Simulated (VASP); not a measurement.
# MgGaC4N4 (P-43m) in VASP: notebook

Runs on MgGaC4N4. Level: PBE. Tasks: single point.

Program: VASP 6.6.1. These are calculated values, not measurements. Logs are shortened: lines on timing, memory, paths and dates and some standing lists are left out, and cuts for length are marked.

**1. The cell of the first run**

The structure is cubic, space group P-43m (No. 215). Conventional cell: a = 5.936 Å, b = 5.936 Å, c = 5.936 Å, α = 90.00°, β = 90.00°, γ = 90.00°. Within 2.7 Å of Mg (site symmetry -43m) lie 4 N at 2.08 Å. Within 2.5 Å of Ga (site symmetry -43m) lie 4 C at 1.90 Å. C (site symmetry 3m) has 1 N at 1.17 Å within 1.6 Å. Within 1.6 Å of N (site symmetry 3m) lie 1 C at 1.17 Å.

**2. Single point, PBE**

The input, INCAR:

```
SYSTEM = MgGaC4N4
  ALGO = Normal
  EDIFF = 1E-6
  ENCUT = 750
  GGA = PE
  GGA_COMPAT = .False.
  ISIF = 2
  ISMEAR = 0
  LASPH = .True.
  LCHARG = .False.
  LREAL = .False.
  LWAVE = .False.
  NBANDS = 40
  NELM = 120
  PREC = Accurate
  SIGMA = 0.1
```

The input, KPOINTS:

```
k-points
0
Gamma
  4 4 4
  0 0 0
```

The input, POSCAR:

```
MgGaC4N4
1.0
    5.9363154700      0.0000000000      0.0000000000
    0.0000000000      5.9363154700      0.0000000000
    0.0000000000      0.0000000000      5.9363154700
Mg Ga C N
1 1 4 4
Direct
    0.5000000000      0.5000000000      0.5000000000
    0.0000000000      0.0000000000      0.0000000000
    0.1843999200      0.1843999200      0.1843999200
    0.1843999200      0.8156000800      0.8156000800
    0.8156000800      0.1843999200      0.8156000800
    0.8156000800      0.8156000800      0.1843999200
    0.2981910100      0.2981910100      0.2981910100
    0.2981910100      0.7018089900      0.7018089900
    0.7018089900      0.2981910100      0.7018089900
    0.7018089900      0.7018089900      0.2981910100
```

Potentials or basis: VASP PAW PBE potentials, release 64 (Mg_sv, Ga_d, C, N).

Run with:

```console
$ cat potpaw_PBE.64/Mg_sv/POTCAR potpaw_PBE.64/Ga_d/POTCAR potpaw_PBE.64/C/POTCAR potpaw_PBE.64/N/POTCAR > POTCAR
$ mpirun -np 1 vasp_std > vasp.out
```

OUTCAR:

```text
SYSTEM = MgGaC4N4
   EDIFF = 1E-6
   ENCUT = 750
   GGA = PE
   ISIF = 2
   ISMEAR = 0
   LASPH = .True.
   LREAL = .False.
   NELM = 120
   PREC = Accurate

 ion  position               nearest neighbor table
   1  0.500  0.500  0.500-
   2  0.000  0.000  0.000-   3 1.90   4 1.90   5 1.90   6 1.90
   3  0.184  0.184  0.184-   7 1.17   2 1.90
   4  0.184  0.816  0.816-   8 1.17   2 1.90
   5  0.816  0.184  0.816-   9 1.17   2 1.90
   6  0.816  0.816  0.184-  10 1.17   2 1.90
   7  0.298  0.298  0.298-   3 1.17
   8  0.298  0.702  0.702-   4 1.17
   9  0.702  0.298  0.702-   5 1.17
  10  0.702  0.702  0.298-   6 1.17

  LATTYP: Found a simple cubic cell.
 ALAT       =     5.9363154700

  Lattice vectors:

 A1 = (   5.9363154700,   0.0000000000,   0.0000000000)
 A2 = (   0.0000000000,   5.9363154700,   0.0000000000)
 A3 = (   0.0000000000,   0.0000000000,   5.9363154700)

Analysis of symmetry for initial positions (statically):
=====================================================================
 Subroutine PRICEL returns:
 Original cell was already a primitive cell.

 Routine SETGRP: Setting up the symmetry group for a
 simple cubic supercell.

 Subroutine GETGRP returns: Found 24 space group operations
 (whereof 24 operations were pure point group operations)
 out of a pool of 48 trial point group operations.

The static configuration has the point symmetry T_d .

Analysis of symmetry for dynamics (positions and initial velocities):
=====================================================================
 Subroutine PRICEL returns:
 Original cell was already a primitive cell.

 Routine SETGRP: Setting up the symmetry group for a
 simple cubic supercell.

 Subroutine GETGRP returns: Found 24 space group operations
 (whereof 24 operations were pure point group operations)
 out of a pool of 48 trial point group operations.

The dynamic configuration has the point symmetry T_d .

 Subroutine INISYM returns: Found 24 space group operations
 (whereof 24 operations are pure point group operations),
 and found     1 'primitive' translations

----------------------------------------------------------------------------------------

                                     Primitive cell

  volume of cell :     209.1948

[... 94 lines left out ...]
   NFREE  =      0    steps in history (QN), initial steepest desc. (CG)
   ISIF   =      2    stress and relaxation
   ISYM   =      2    0-nonsym 1-usesym 2-fastsym
   POTIM  = 0.5000    time-step for ionic-motion
   TEBEG  =    0.0;   TEEND  =   0.0 temperature during run
   PSTRESS=    0.0 pullay stress
   NELECT =      59.0000    total number of electrons
   NUPDOWN=      -1.0000    fix difference up-down
   EMIN   =  10.00;   EMAX   =-10.00  energy-range for DOS
   EFERMI =   0.00;   METHOD = LEGACY
   ISMEAR =     0;   SIGMA  =   0.10  broadening in eV -4-tet -1-fermi 0-gaus
   EFERMI_NEDOS =   21; number of points for ismear=-14 and -15
   IALGO  =     38    algorithm
   IMIX   =      4    mixing-type and parameters
     AMIX     =   0.40;   BMIX     =  1.00
     AMIX_MAG =   1.60;   BMIX_MAG =  1.00
  volume/ion in A,a.u.               =      20.92       141.17
  Fermi-wavevector in a.u.,A,eV,Ry     =   1.073598  2.028807 15.682260  1.152614
  Thomas-Fermi vector in A             =   2.209402
   LORBIT       =      0    0 simple, 1 ext, 2 COOP (PROOUT), +10 PAW based schemes
   GGA     = PE    functional components
   LHFCALC =     F    Hartree Fock is set to
   AEXX    =    0.0000 exact exchange contribution
   IVDW    =     0    specifies the selected vdW correction
   LEPSILON=     F    determine dielectric tensor
   LRPA    =     F    only Hartree local field effects (RPA)
 non-spin polarized calculation
 Gauss-broadening in eV      SIGMA  =   0.10
  energy-cutoff  :      750.00
  volume of cell :      209.19
 maximum number of plane-waves:      9808
 NGX is ok and might be reduce to    54
   NGX = 27   NGY = 27   NGZ = 27

 number of electron      59.0000000 magnetization

 Free energy of the ion-electron system (eV)
  ---------------------------------------------------
  ext. energy  EPLUGINS =         0.00000000
  ---------------------------------------------------
  free energy    TOTEN  =       -72.35713992 eV

  energy without entropy =      -72.31037044  energy(sigma->0) =      -72.33375518

 E-fermi :   1.9262     XC(G=0):  -6.9796

 val. band max:        1.9235897376   @ k =   0.2500   0.2500   0.2500
 cond. band min:       1.9916764600   @ k =   0.2500   0.2500   0.0000
 fundamental gap:      0.0680867224
 Fermi energy:         1.9261798331

 k-point     1 :       0.0000    0.0000    0.0000
  band No.  band energies     occupation
      1     -75.4980      2.00000
      2     -42.2611      2.00000
      3     -42.2611      2.00000
      4     -42.2611      2.00000
      5     -18.6920      2.00000
      6     -18.5767      2.00000
[... 419 lines left out ...]
     39       5.7380      0.00000
     40       5.7380      0.00000

------------------------ aborting loop because EDIFF is reached ----------------------------------------

  FORCE on cell =-STRESS in cart. coord.  units (eV):
  Direction    XX          YY          ZZ          XY          YZ          ZX
  --------------------------------------------------------------------------------------
  -------------------------------------------------------------------------------------
  Total        3.1203382      3.1203382      3.1203382     -0.0000000     -0.0000000      0.0000000
  in kB       23.8979873     23.8979873     23.8979873     -0.0000000     -0.0000000      0.0000000
  external PRESSURE =      23.8979873 kB  Pullay stress =       0.0000000 kB

 VOLUME and BASIS-vectors are now :
 -----------------------------------------------------------------------------
  energy-cutoff  :      750.00
  volume of cell :      209.19
      direct lattice vectors                 reciprocal lattice vectors
     5.936315470  0.000000000  0.000000000     0.168454659  0.000000000  0.000000000
     0.000000000  5.936315470  0.000000000     0.000000000  0.168454659  0.000000000
     0.000000000  0.000000000  5.936315470     0.000000000  0.000000000  0.168454659

 POSITION                                       TOTAL-FORCE (eV/Angst)
 -----------------------------------------------------------------------------------
      2.96816      2.96816      2.96816         0.000000      0.000000     -0.000000
      0.00000      0.00000      0.00000         0.000000      0.000000      0.000000
      1.09466      1.09466      1.09466         0.366883      0.366883      0.366883
      1.09466      4.84166      4.84166         0.366883     -0.366883     -0.366883
      4.84166      1.09466      4.84166        -0.366883      0.366883     -0.366883
      4.84166      4.84166      1.09466        -0.366883     -0.366883      0.366883
      1.77016      1.77016      1.77016         0.510597      0.510597      0.510597
      1.77016      4.16616      4.16616         0.510597     -0.510597     -0.510597
      4.16616      1.77016      4.16616        -0.510597      0.510597     -0.510597
      4.16616      4.16616      1.77016        -0.510597     -0.510597      0.510597
 -----------------------------------------------------------------------------------
    total drift:                               -0.000000     -0.000000      0.000000

  FREE ENERGIE OF THE ION-ELECTRON SYSTEM (eV)
  ---------------------------------------------------
  free  energy   TOTEN  =       -72.3571399175 eV

  energy  without entropy=      -72.3103704394  energy(sigma->0) =      -72.33375518
```

OSZICAR:

```text
N       E                     dE             d eps       ncg     rms          rms(c)
DAV:   1     0.646718885703E+03    0.64672E+03   -0.34509E+04   904   0.193E+03
DAV:   2     0.159742226290E+02   -0.63074E+03   -0.60268E+03   960   0.534E+02
DAV:   3    -0.735519684801E+02   -0.89526E+02   -0.88368E+02  1120   0.172E+02
DAV:   4    -0.802519582205E+02   -0.67000E+01   -0.65869E+01  1248   0.450E+01
DAV:   5    -0.810197469676E+02   -0.76779E+00   -0.76645E+00  1232   0.727E+00    0.174E+01
DAV:   6    -0.733291183482E+02    0.76906E+01   -0.18869E+01  1128   0.334E+01    0.897E+00
DAV:   7    -0.724114701439E+02    0.91765E+00   -0.38177E+00  1056   0.976E+00    0.465E+00
DAV:   8    -0.723551452604E+02    0.56325E-01   -0.96611E-01  1184   0.481E+00    0.192E+00
DAV:   9    -0.723556076231E+02   -0.46236E-03   -0.96729E-02  1152   0.198E+00    0.601E-01
DAV:  10    -0.723556131315E+02   -0.55084E-05   -0.13620E-02  1032   0.814E-01    0.148E-01
DAV:  11    -0.723567366536E+02   -0.11235E-02   -0.28815E-03  1264   0.355E-01    0.997E-02
DAV:  12    -0.723571140289E+02   -0.37738E-03   -0.57958E-04   968   0.133E-01    0.170E-02
DAV:  13    -0.723571328274E+02   -0.18798E-04   -0.58496E-05  1312   0.562E-02    0.706E-03
DAV:  14    -0.723571398148E+02   -0.69874E-05   -0.12386E-05   968   0.188E-02    0.315E-03
DAV:  15    -0.723571399175E+02   -0.10271E-06   -0.70598E-07   776   0.796E-03
   1 F= -.72357140E+02 E0= -.72333755E+02  d E =-.467695E-01
```

stdout:

```text
POSCAR found type information on POSCAR MgGaC N
 POSCAR found :  4 types and      10 ions
 scaLAPACK will be used
 LDA part: xc-table for (Slater+PW92), standard interpolation
 POSCAR, INCAR and KPOINTS ok, starting setup
 FFT: planning ... GRIDC
 FFT: planning ... GRID_SOFT
 FFT: planning ... GRID
 WAVECAR not read
 entering main loop
```

It took 4.2 min on 1 thread of Intel Xeon Platinum 8259CL at 2.50GHz (Skylake/Cascade Lake), shared host; peak memory 0.46 GiB.

Results:

```
Free energy            : -72.3571 eV
Pressure               : 2.4 GPa
Largest force          : 0.884 eV/Å
Band gap on the k mesh : zero (an odd number of electrons rules out a gap without spin polarisation)
```

Forces on the atoms (eV/Å):
```
Mg   0.000  0.000  0.000
Ga   0.000  0.000  0.000
C    0.367  0.367  0.367
C    0.367 -0.367 -0.367
C   -0.367  0.367 -0.367
C   -0.367 -0.367  0.367
N    0.511  0.511  0.511
N    0.511 -0.511 -0.511
N   -0.511  0.511 -0.511
N   -0.511 -0.511  0.511
```

[end of part 1 of 2]

The «fundamental gap» in VASP's log is the distance between the sampled levels on either side of the Fermi energy, which even a metal has on a finite mesh.
